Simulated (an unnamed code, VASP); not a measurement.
# Cross-check of HfO2 between VASP and the unnamed code, part 2 of 2

Aim: how closely do two programs agree when they are given the same cell, functional and k mesh? The cell is taken from a series of runs on this material, whose earlier steps may have relaxed, scaled, displaced or heated it; both programs get it as it stands.

VASP 6.6.1 and the unnamed code.

So far: The structure; VASP: zone-centre phonons, PBE, pair 1.

## (3) the unnamed code: zone-centre phonons, PBE, pair 1

Level of this step: the unnamed code beside VASP: Kohn-Sham DFT, plane waves, PBE (unnamed code).

The unnamed code runs on its PAW soft_1 files.

The same cell, functional and mesh now go to the unnamed code, which takes its cutoff from its data sets.

The input, input.yaml:

```yaml
crystal:
  lattice:
    - [3.0246007359, 0.0, 0.0]
    - [-1.512300368, 2.7003928594, 0.0]
    - [0.0, 0.0, 28.7]
  atoms:
    - { symbol: Hf, position: [0.3342663307, 0.6685326614, 0.3484320557] }
    - { symbol: O, position: [0.666200168, 0.332400336, 0.3893013076] }
    - { symbol: O, position: [0.666200168, 0.332400336, 0.3075628038] }
  periodic: [true, true, false]
kpoints:
  mp_grid: { grid: [12, 12, 1] }
hamiltonian:
  xc: pbe
  pseudopotentials: { kind: paw, paw: { folder: soft_1 } }
scf:
  occupations: { method: fixed }
output:
  eigenvalues: true
phonons:
  method: dfpt
```

Started as:

```sh
dft run input.yaml --threads 4 --pin off --max-ram 16384MiB --backend cpu --events-out ev --progress --plain --runs-dir out
```

Numbers of over 12 decimals in the logs are rounded to 6 here.

What it wrote:

```text
Warning: crystal.symmetry: narrowed to the stabiliser of the run's FFT grids — unitary ops 4 → 2. A phonons.method: dfpt run fills in the rows of the dynamical matrix that it does not solve by its symmetry operations, which is exact only for operations that map its FFT grids onto themselves: filled in by any other, the frequencies could depend on the order in which like atoms are typed, or, by more than the grids' own error, on where the crystal sits among the grids' points. Excluded: 2 operations. The run can therefore solve more perturbations, solve them on more k-points, or both, and cost more. [rest of the remark cut]
Engine: dft, aarch64-unknown-linux-gnu
Pseudopotentials: kind: paw
Pseudopotential: Hf, paw, valence charge 26, recommended cutoff 420 eV (normal), soft_1/Hf.paw
Pseudopotential: O, paw, valence charge 6, recommended cutoff 420 eV (normal), soft_1/O.paw
Functional definition: PBE
  parameter kappa = 0.804
  parameter beta = 0.066725
  exchange = pbe_x(kappa = kappa, mu = beta*pi^2/3)
  correlation = pbe_c(beta = beta)
Crystal: 3 atoms, lattice volume = 234.410 Å³
Basis set: ecut = 420 eV, 4543 PW (Γ), exchange–correlation on 48×48×384 points (8 copies of the dense FFT grid, shifted against one another)
Bands: 23, of which v1, the nominal top of the filled ones, is band 19 counted from 1 (18 counted from 0)
Symmetry: 4 space group operations
k-points: 43 of 144 (irreducible under 2 space group operations, time reversal used)
Non-local potential: Hf, projectors of the file, l = 0: 3, l = 1: 2, l = 2: 2, l = 3: 3
Non-local potential: O, projectors of the file, l = 0: 2, l = 1: 2, l = 2: 1
PAW form: soft (Blöchl's): semilocal exchange-correlation on the pseudo side does not see the compensation charge
PAW one-centre angular grid: Hf, 590 points (default); XC on 64 Gauss nodes
PAW one-centre angular grid: O, 110 points (default); XC on 64 Gauss nodes
Initial density: superposition of atomic densities (neutral atoms: chi_scale 0, normalization atom)
Initial wavefunctions: pseudopotential atomic-orbital guess
Functional: x = pbe(κ = 0.804, μ = 0.219515), c = pbe(β = 0.066725)
SCF iter   1: F=—  HF=-16864.040789 eV  |F-HF|=—  |Δ(HF+E_count)|=         —  Δρ=7.56e-2  dr2=1.52e1  ethr=3.10e-3  ⟨swp⟩=7.3  Hψ=5543  notcnv=0  defer=70
preconditioner: auto → Resta (q_TF=auto, 2.015 Å⁻¹)  ε∞=1.7  [insulator: Δε(μ)=5.391 eV  Ē_g=17.822 eV  n_scr=18 (ndim 8)  ℏωp=14.6 eV  f_vac=0.806  ε∞_Penn≈1.7  vacuum switching on, ρ_ref=2.3e-2 e/Å³]
SCF iter   2: F=—  HF=-16861.408966 eV  |F-HF|=—  |Δ(HF+E_count)|=    2.63e0  Δρ=5.67e-2  dr2=5.88e0  ethr=3.10e-3  ⟨swp⟩=5.3  Hψ=3717  notcnv=0  defer=57
SCF iter   3: F=—  HF=-16860.216101 eV  |F-HF|=—  |Δ(HF+E_count)|=    1.19e0  Δρ=1.23e-2  dr2=2.98e-1  ethr=3.10e-3  ⟨swp⟩=4.2  Hψ=2915  notcnv=0  defer=72
SCF iter   4: F=—  HF=-16860.186178 eV  |F-HF|=—  |Δ(HF+E_count)|=   2.99e-2  Δρ=4.57e-3  dr2=6.12e-2  ethr=7.84e-4  ⟨swp⟩=4.0  Hψ=2704  notcnv=0  defer=79
SCF iter   5: F=—  HF=-16860.168098 eV  |F-HF|=—  |Δ(HF+E_count)|=   1.81e-2  Δρ=1.61e-3  dr2=1.02e-2  ethr=1.61e-4  ⟨swp⟩=3.0  Hψ=2236  notcnv=0  defer=86
SCF iter   6: F=—  HF=-16860.166094 eV  |F-HF|=—  |Δ(HF+E_count)|=   2.00e-3  Δρ=3.95e-4  dr2=2.80e-4  ethr=2.69e-5  ⟨swp⟩=3.2  Hψ=2143  notcnv=0  defer=86
SCF iter   7: F=—  HF=-16860.166063 eV  |F-HF|=—  |Δ(HF+E_count)|=   3.04e-5  Δρ=1.16e-4  dr2=2.38e-5  ethr=7.37e-7  ⟨swp⟩=3.8  Hψ=2533  notcnv=0  defer=86
SCF iter   8: F=—  HF=-16860.166069 eV  |F-HF|=—  |Δ(HF+E_count)|=   5.76e-6  Δρ=4.22e-5  dr2=4.57e-6  ethr=6.25e-8  ⟨swp⟩=3.2  Hψ=2330  notcnv=0  defer=86
SCF iter   9: F=—  HF=-16860.166070 eV  |F-HF|=—  |Δ(HF+E_count)|=   1.30e-6  Δρ=7.30e-6  dr2=9.34e-8  ethr=1.20e-8  ⟨swp⟩=3.7  Hψ=2284  notcnv=0  defer=86
SCF iter  10: F=—  HF=-16860.166110 eV  |F-HF|=—  |Δ(HF+E_count)|=   3.92e-5  Δρ=1.16e-6  dr2=1.63e-9  ethr=2.46e-10  ⟨swp⟩=3.3  Hψ=2181  notcnv=0  defer=84
SCF iter  11: F=-16860.166110 eV  HF=-16860.166110 eV  |F-HF|=3.64e-12  |Δ(HF+E_count)|=  5.46e-10  Δρ=1.95e-7  dr2=5.41e-11  ethr=1.00e-12  ⟨swp⟩=17.7  Hψ=12103  notcnv=0
SCF 1 converged in 11 iterations: F = -16860.166110 eV  dr2 = 5.41e-11
  greatest PAW one-centre occupation: 0.999 electrons in one spin orbital (limit 2), on the Hf atom at site 0 (counted from 0), in its partial waves of l = 0
DFPT response loops at Γ: preconditioner auto → none (the input reference at scf.mixing.eps_inf says where Resta's filter doesn't serve); β = 0.50; Broyden in place of MSR1
SCF converged after 11 iterations
Free energy (F): -16860.166110 eV
Harris-Foulkes:  -16860.166110 eV  (|F-HF|=3.64e-12)
Internal energy: -16860.166110 eV  (E = F + TS)
E sigma→0 (E₀):  -16860.166110 eV
Fermi energy:    -8.293002 eV
--- Per-component energies (eV) ---
  E_band       = -859.237448
  E_kinetic    = 744.037444
  E_local      = -107026.126571  (includes V_loc(G=0)·N_el)
  E_nonlocal   = 167.533724
  E_hartree    = 52921.358000
  E_xc         = -409.882436
  E_vxc        = -437.682528  (∫ρ·V_xc dr)
  E_paw        = -8024.734265  (= ΣΔE_a)
  E_vpaw       = -149.715785  (= ΣTr[D̂ρ^β])
  E_aug_tail   = 0.001560  (compensation charges beyond the density's cutoff)
  E_ewald      = 44767.646434
  E_smearing   = -0.000000  (= −TS)
  E_closure    = -0.000000  (closes the sum)
  Σ components = -16860.166110   (vs F -16860.166110, Δ=0.00e0)
--- Band table (eV; the first three rows and the last of 43) ---
  k-point 0: bands = [... 15 lower, -11.1602, -9.9824, -9.8643, -8.5293, -4.5313, -2.7224, -2.2719, -1.8242]
  k-point 1: bands = [... 15 lower, -11.0584, -10.0969, -9.9510, -8.4645, -4.4760, -2.8915, -1.8786, -1.7846]
  k-point 2: bands = [... 15 lower, -10.7808, -10.3558, -10.1757, -8.3692, -4.8873, -2.1847, -1.8329, -1.6506]
  k-point 42: bands = [... 15 lower, -11.2491, -10.1639, -10.0569, -8.4108, -6.1609, -2.0859, -0.9854, 0.0983]
--- Phonons (Γ-DFPT): 9 representative perturbations + reference, on 43 of 144 k-points (Σ response iterations 40) ---
  ASR residual: 1.698e-4 → 0.000e0 eV/Å²; symmetrization residual: 4.040e-6 eV/Å²
  The last average, over the group as it would stand without the narrowing to the FFT grids, took up to 4.438e-6 eV/Å² of the zone centre's force constants
  ASR residual per site (eV/Å²): 7.30e-5 1.70e-4 1.69e-4
  Γ frequencies (cm⁻¹): -129.84 -128.28 0.00 0.00 0.00 381.18 383.79 559.76 684.89
  non-analytic LO–TO correction: not included (Born effective charges unavailable; polar crystals: no LO–TO splitting at Γ)
```

It took 64 s on 4 threads of Arm Neoverse V2, shared host; peak memory 1.1 GiB.

## (4) Side by side

Known differences besides the potentials themselves: fixed occupations in the unnamed code, narrow Gaussian smearing in VASP; the unnamed code cuts the interaction across the vacuum, VASP repeats the sheet with a dipole correction (LDIPOL); the data sets hold 38 valence electrons in the unnamed code (on its PAW soft_1 files) and 22 in VASP; the cutoff is 420 eV in the unnamed code and 600 eV in VASP. Total energies have different zeros and are not compared.

Compared:

| quantity | unnamed code | VASP | difference |
| --- | --- | --- | --- |
| frequency 8 of the sorted lists (cm⁻¹) | 559.8 | 517.2 | +42.6 |

That frequency is where the two lists differ most. Here are all the zone-centre modes by rising frequency (cm⁻¹; imaginary ones negative). Three are rigid translations and should lie at zero:

| program | modes |
| --- | --- |
| unnamed code | -129.8, -128.3, 0.0, 0.0, 0.0, 381.2, 383.8, 559.8, 684.9 |
| VASP | -138.1, -137.5, -37.3, -0.1, 0.0, 376.5, 379.5, 517.2, 684.2 |

Not compared: the zone-centre modes one by one (VASP has an acoustic mode far from zero). Where the cell holds vacuum, a pressure given here is an average over it and none of the material.

## (5) VASP: zone-centre phonons, PBE, pair 2

Second derivatives magnify differences that forces hide, and they need a tight electronic threshold.

The input, INCAR:

```
SYSTEM = HfO2
PREC = Accurate
ENCUT = 600
EDIFF = 1E-08
NELM = 120
ISMEAR = 0
SIGMA = 0.01
LREAL = .FALSE.
ALGO = Normal
GGA = PE
NBANDS = 17
LASPH = .TRUE.
LORBIT = 11
LWAVE = .FALSE.
LCHARG = .FALSE.
ISIF = 2
LDIPOL = .TRUE.
IDIPOL = 3
DIPOL = 0.5 0.5 0.348
LVHAR = .TRUE.
IBRION = 8
GGA_COMPAT = .FALSE.
EFERMI = MIDGAP
NELMDL = -8
KPAR = 2
```

The input, POSCAR:

```
HfO2
1.0
    3.1181450886      0.0000000000      0.0000000000
   -1.5590725443      2.6193810736      0.0000000000
    0.0000000000      0.0000000000     28.7000000000
Hf O
1 2
Direct
    0.3321190024      0.6642380047      0.3484320557
    0.6672738321      0.3345476643      0.3893004181
    0.6672738321      0.3345476643      0.3075636933
```

The input, KPOINTS:

```
Automatic mesh
0
Gamma
12 12 1
0 0 0
```

The projector-augmented-wave data sets are Hf_pv and O (PBE family, release 64).

Started as:

```sh
mpirun -np 2 vasp_std
```

What it wrote:

```text
[... set-up lines as in an earlier step ...]
 entering main loop
       N       E                     dE             d eps       ncg     rms          rms(c)
DAV:   1     0.151250684730E+03    0.15125E+03   -0.10926E+04  1806   0.107E+03
DAV:   2    -0.132820565511E+02   -0.16453E+03   -0.15881E+03  2014   0.226E+02
DAV:   3    -0.331724955839E+02   -0.19890E+02   -0.19826E+02  1858   0.826E+01
DAV:   4    -0.335070332760E+02   -0.33454E+00   -0.33371E+00  2236   0.116E+01
[...]
DAV:  27    -0.281161594162E+02   -0.74201E-07   -0.12331E-10  1177   0.719E-05    0.168E-05
DAV:  28    -0.281161594330E+02   -0.16791E-07    0.10091E-10  1205   0.382E-05    0.898E-06
DAV:  29    -0.281161594404E+02   -0.74087E-08    0.15050E-10  1207   0.275E-05
   1 F= -.28116159E+02 E0= -.28116159E+02  d E =0.000000E+00
 Linear response reoptimize wavefunctions to high precision
DAV:   1    -0.281161594465E+02   -0.61036E-08    0.16034E-10  1401   0.243E-05
DAV:   2    -0.281161594465E+02   -0.12733E-10    0.16568E-10  1101   0.343E-06
 Linear response DOF=           6
 Linear response progress:
[...]
RMM:  14    -0.360029114883E+00   -0.28355E-07   -0.47997E-09  2779   0.109E-04    0.691E-06
RMM:  15    -0.360029101868E+00    0.13015E-07   -0.45670E-08  2801   0.102E-04    0.327E-06
RMM:  16    -0.360029106377E+00   -0.45085E-08   -0.36198E-08  2854   0.112E-04    0.404E-06
 first order change of Fermi-energy  -0.81419E+00
 force on displaced ion       2 direction 2 :   0.000  -3.046  -0.530
 Linear response progress:
  Degree of freedom:   6/  6
       N       E                     dE             d eps       ncg     rms          rms(c)
RMM:   1    -0.419342670097E+00   -0.41934E+00    0.24084E-01  3579   0.409E+00
RMM:   2    -0.390884006046E+00    0.28459E-01   -0.13048E-02  2396   0.802E-01    0.832E-01
RMM:   3    -0.391318316261E+00   -0.43431E-03   -0.78514E-03  2225   0.480E-01    0.528E-01
RMM:   4    -0.391540104290E+00   -0.22179E-03   -0.45988E-03  2233   0.376E-01    0.326E-01
[...]
RMM:  26    -0.391698804202E+00   -0.50562E-08    0.20602E-07  2449   0.108E-04    0.302E-07
RMM:  27    -0.391698805270E+00   -0.10677E-08    0.20676E-07  2313   0.107E-04    0.234E-07
RMM:  28    -0.391698805398E+00   -0.12761E-09    0.19194E-07  2268   0.107E-04    0.634E-08
 first order change of Fermi-energy  -0.22846E+01
 force on displaced ion       2 direction 3 :   0.000  -0.607 -19.925
 Linear response finished
```

From OUTCAR (step 5):

```text
  Total        0.7534117      2.1172442     -0.4654707      0.0000000      0.0000000      0.0000000
  in kB        5.1495117     14.4712032     -3.1814570      0.0000000      0.0000000      0.0000000
  external PRESSURE =       5.4797526 kB  Pullay stress =       0.0000000 kB

 POSITION                                       TOTAL-FORCE (eV/Angst)
 -----------------------------------------------------------------------------------
      0.00000      1.73989     10.00000         0.000000      0.007223      0.000000
      1.55907      0.87631     11.17292        -0.000000     -0.003611     -0.162600
      1.55907      0.87631      8.82708        -0.000000     -0.003611      0.162600
 -----------------------------------------------------------------------------------
    total drift:                                0.000038     -0.000177     -0.000117

[... 1 part as in an earlier step ...]

[... 1 further part left out ...]
```

## (6) the unnamed code: zone-centre phonons, PBE, pair 2

The same cell, functional and mesh now go to the unnamed code, which takes its cutoff from its data sets.

The cell is taken from a series of runs on this material, whose earlier steps may have relaxed, scaled, displaced or heated it; both programs get it as it stands.

input.yaml, the sections that differ from step 3:

```yaml
crystal:
  lattice:
    - [3.1181450886, 0.0, 0.0]
    - [-1.5590725443, 2.6193810736, 0.0]
    - [0.0, 0.0, 28.7]
  atoms:
    - { symbol: Hf, position: [0.3321190024, 0.6642380047, 0.3484320557] }
    - { symbol: O, position: [0.6672738321, 0.3345476643, 0.3893004181] }
    - { symbol: O, position: [0.6672738321, 0.3345476643, 0.3075636933] }
  periodic: [true, true, false]
# kpoints, hamiltonian, scf, output, phonons: as in step 3
```

Started as:

```sh
dft run input.yaml --threads 4 --pin off --max-ram 16384MiB --backend cpu --events-out ev --progress --plain --runs-dir out
```

What it wrote:

```text
[...]
Crystal: 3 atoms, lattice volume = 234.410 Å³
Basis set: ecut = 420 eV, 4547 PW (Γ), exchange–correlation on 48×48×384 points (8 copies of the dense FFT grid, shifted against one another)
Bands: 23, of which v1, the nominal top of the filled ones, is band 19 counted from 1 (18 counted from 0)
Symmetry: 4 space group operations
[...]
k-point 2: bands = [... 15 lower, -10.9796, -10.3475, -10.2819, -8.3571, -4.7991, -2.0599, -2.0301, -1.8710]
  k-point 42: bands = [... 15 lower, -11.2283, -10.2240, -9.9200, -8.4529, -6.1730, -2.3009, -0.7368, -0.0650]
[...]
ASR residual: 1.548e-4 → 0.000e0 eV/Å²; symmetrization residual: 4.099e-6 eV/Å²
[...]
ASR residual per site (eV/Å²): 1.22e-5 1.37e-4 1.55e-4
  Γ frequencies (cm⁻¹): -132.67 -125.39 0.00 0.00 0.00 381.27 383.62 559.67 684.88
[...]
[key lines of the parts left out:]
SCF converged after 12 iterations
Free energy (F): -16860.166998 eV
Fermi energy:    -8.299679 eV
```

Run time: 61 s. Hardware: 4 threads of Arm Neoverse V2, shared host; peak memory 1.1 GiB.

## (7) Differences

What differs besides the data sets and the points named for the pairs above, as far as they apply: the data sets hold 38 valence electrons in the unnamed code (on its PAW soft_1 files) and 22 in VASP. Total energies have different zeros and are not compared.

The two programs side by side:

| quantity | unnamed code | VASP | difference |
| --- | --- | --- | --- |
| frequency 8 of the sorted lists (cm⁻¹) | 559.7 | 517.0 | +42.7 |

That frequency is where the two lists differ most. Here are all the zone-centre modes by rising frequency (cm⁻¹; imaginary ones negative). Three are rigid translations and should lie at zero:

| program | modes |
| --- | --- |
| unnamed code | -132.7, -125.4, 0.0, 0.0, 0.0, 381.3, 383.6, 559.7, 684.9 |
| VASP | -140.2, -134.6, -37.7, -0.2, -0.1, 376.4, 379.6, 517.0, 684.1 |

Not compared: the zone-centre modes one by one (VASP has an acoustic mode far from zero). Where the cell holds vacuum, a pressure given here is an average over it and none of the material.

## (8) Outcome

```yaml
difference_in_frequency_8_of_the_sorted_lists_zone_centre_phonons_pbe_pair_1: 43 cm⁻¹
difference_in_frequency_8_of_the_sorted_lists_zone_centre_phonons_pbe_pair_2: 43 cm⁻¹
```

The difference in frequency 8 of the sorted lists is 43 cm⁻¹ (zone-centre phonons, PBE, pair 1). The data sets hold unlike numbers of valence electrons (38 in the unnamed code and 22 in VASP), so part of the differences may come from the potentials. What causes the difference of the zone-centre phonons, PBE, pair 1 pair stays open here. What causes the difference of the zone-centre phonons, PBE, pair 2 pair stays open here. Such differences can come from data sets, numerical settings and the points named under the comparisons, not from the functional's error against experiment.

## Correction: the dipole correction in a response run

The input of VASP's phonon run in step 5 combines linear response (IBRION = 8) with the dipole correction (LDIPOL). VASP doesn't warn of that, but in this version the combination can spoil the modes that move atoms along the normal. The modes show it: a free slab can be moved in any direction at no cost, so three of them must be zero, yet only two lie within 10 cm⁻¹ of zero.

The rerun leaves the dipole correction out. Changes to INCAR:

```diff
-LDIPOL = .TRUE.
-IDIPOL = 3
-DIPOL = 0.5 0.5 0.348
-LVHAR = .TRUE.
-KPAR = 2
+KPAR = 4
```

KPAR shares the k points among the ranks. Before and after:

| run | LDIPOL |
| --- | --- |
| first run | on |
| rerun | off |
| finite displacements | on |

The modes in cm⁻¹, with imaginary ones negative and each column sorted, so that a row need not be the same vibration throughout:

| no. | first run | rerun | finite displacements | unnamed code, unchanged |
| --- | --- | --- | --- | --- |
| 1 | -140.2 | -138.6 | -139.0 | -132.7 |
| 2 | -134.6 | -134.6 | -134.4 | -125.4 |
| 3 | -37.7 | -0.2 | 0.0 | 0.0 |
| 4 | -0.2 | -0.1 | 0.0 | 0.0 |
| 5 | -0.1 | 0.1 | 0.1 | 0.0 |
| 6 | 376.4 | 376.4 | 376.5 | 381.3 |
| 7 | 379.6 | 379.6 | 379.5 | 383.6 |
| 8 | 517.0 | 553.6 | 557.8 | 559.7 |
| 9 | 684.1 | 683.5 | 683.5 | 684.9 |

Finite displacements (IBRION = 6) are an independent check, and do work with the dipole correction. Row by row, the rerun and that check differ by at most 4.3 cm⁻¹. Differences are taken before rounding. The first run was on 2 MPI ranks of AMD EPYC 9R45 (Zen 5), shared host. The new runs used another build of VASP 6.6.1, on 4 MPI ranks of AMD EPYC (Zen 4) in a virtual machine, shared host.

Other runs of this study shared this setting, and were rerun too (modes are numbered from the lowest):

| run | quantity | first | rerun |
| --- | --- | --- | --- |
| PBE phonon run, first cell vector 3.025 Å | mode 3 (cm⁻¹) | -37.3 | -0.1 |
|  | mode 8 (cm⁻¹) | 517.2 | 553.7 |

Row by row, the first run and the rerun differ most at no. 3 (-37.7 against -0.2 cm⁻¹) and no. 8 (517.0 against 553.6 cm⁻¹). Row by row, the rerun and the unnamed code differ most at no. 2 (-134.6 against -125.4 cm⁻¹) and no. 8 (553.6 against 559.7 cm⁻¹). The new values replace the first ones. The other numbers above are still those of the first settings.

[Lines on the potential files, build, host, timing and source positions are cut from VASP's logs without a mark.]

[Logs are printed without paths, hosts, clocks, repeated set-up lines and the standing remarks that a program may print on its own settings, such as how far it seeks lower states.]

[Hosts, paths, dates, database ids (printed as entryN), source tags and the programs' standing remarks are cut or masked in the printed files.]

[VASP runs that did not converge can be left out without a line of their own.]
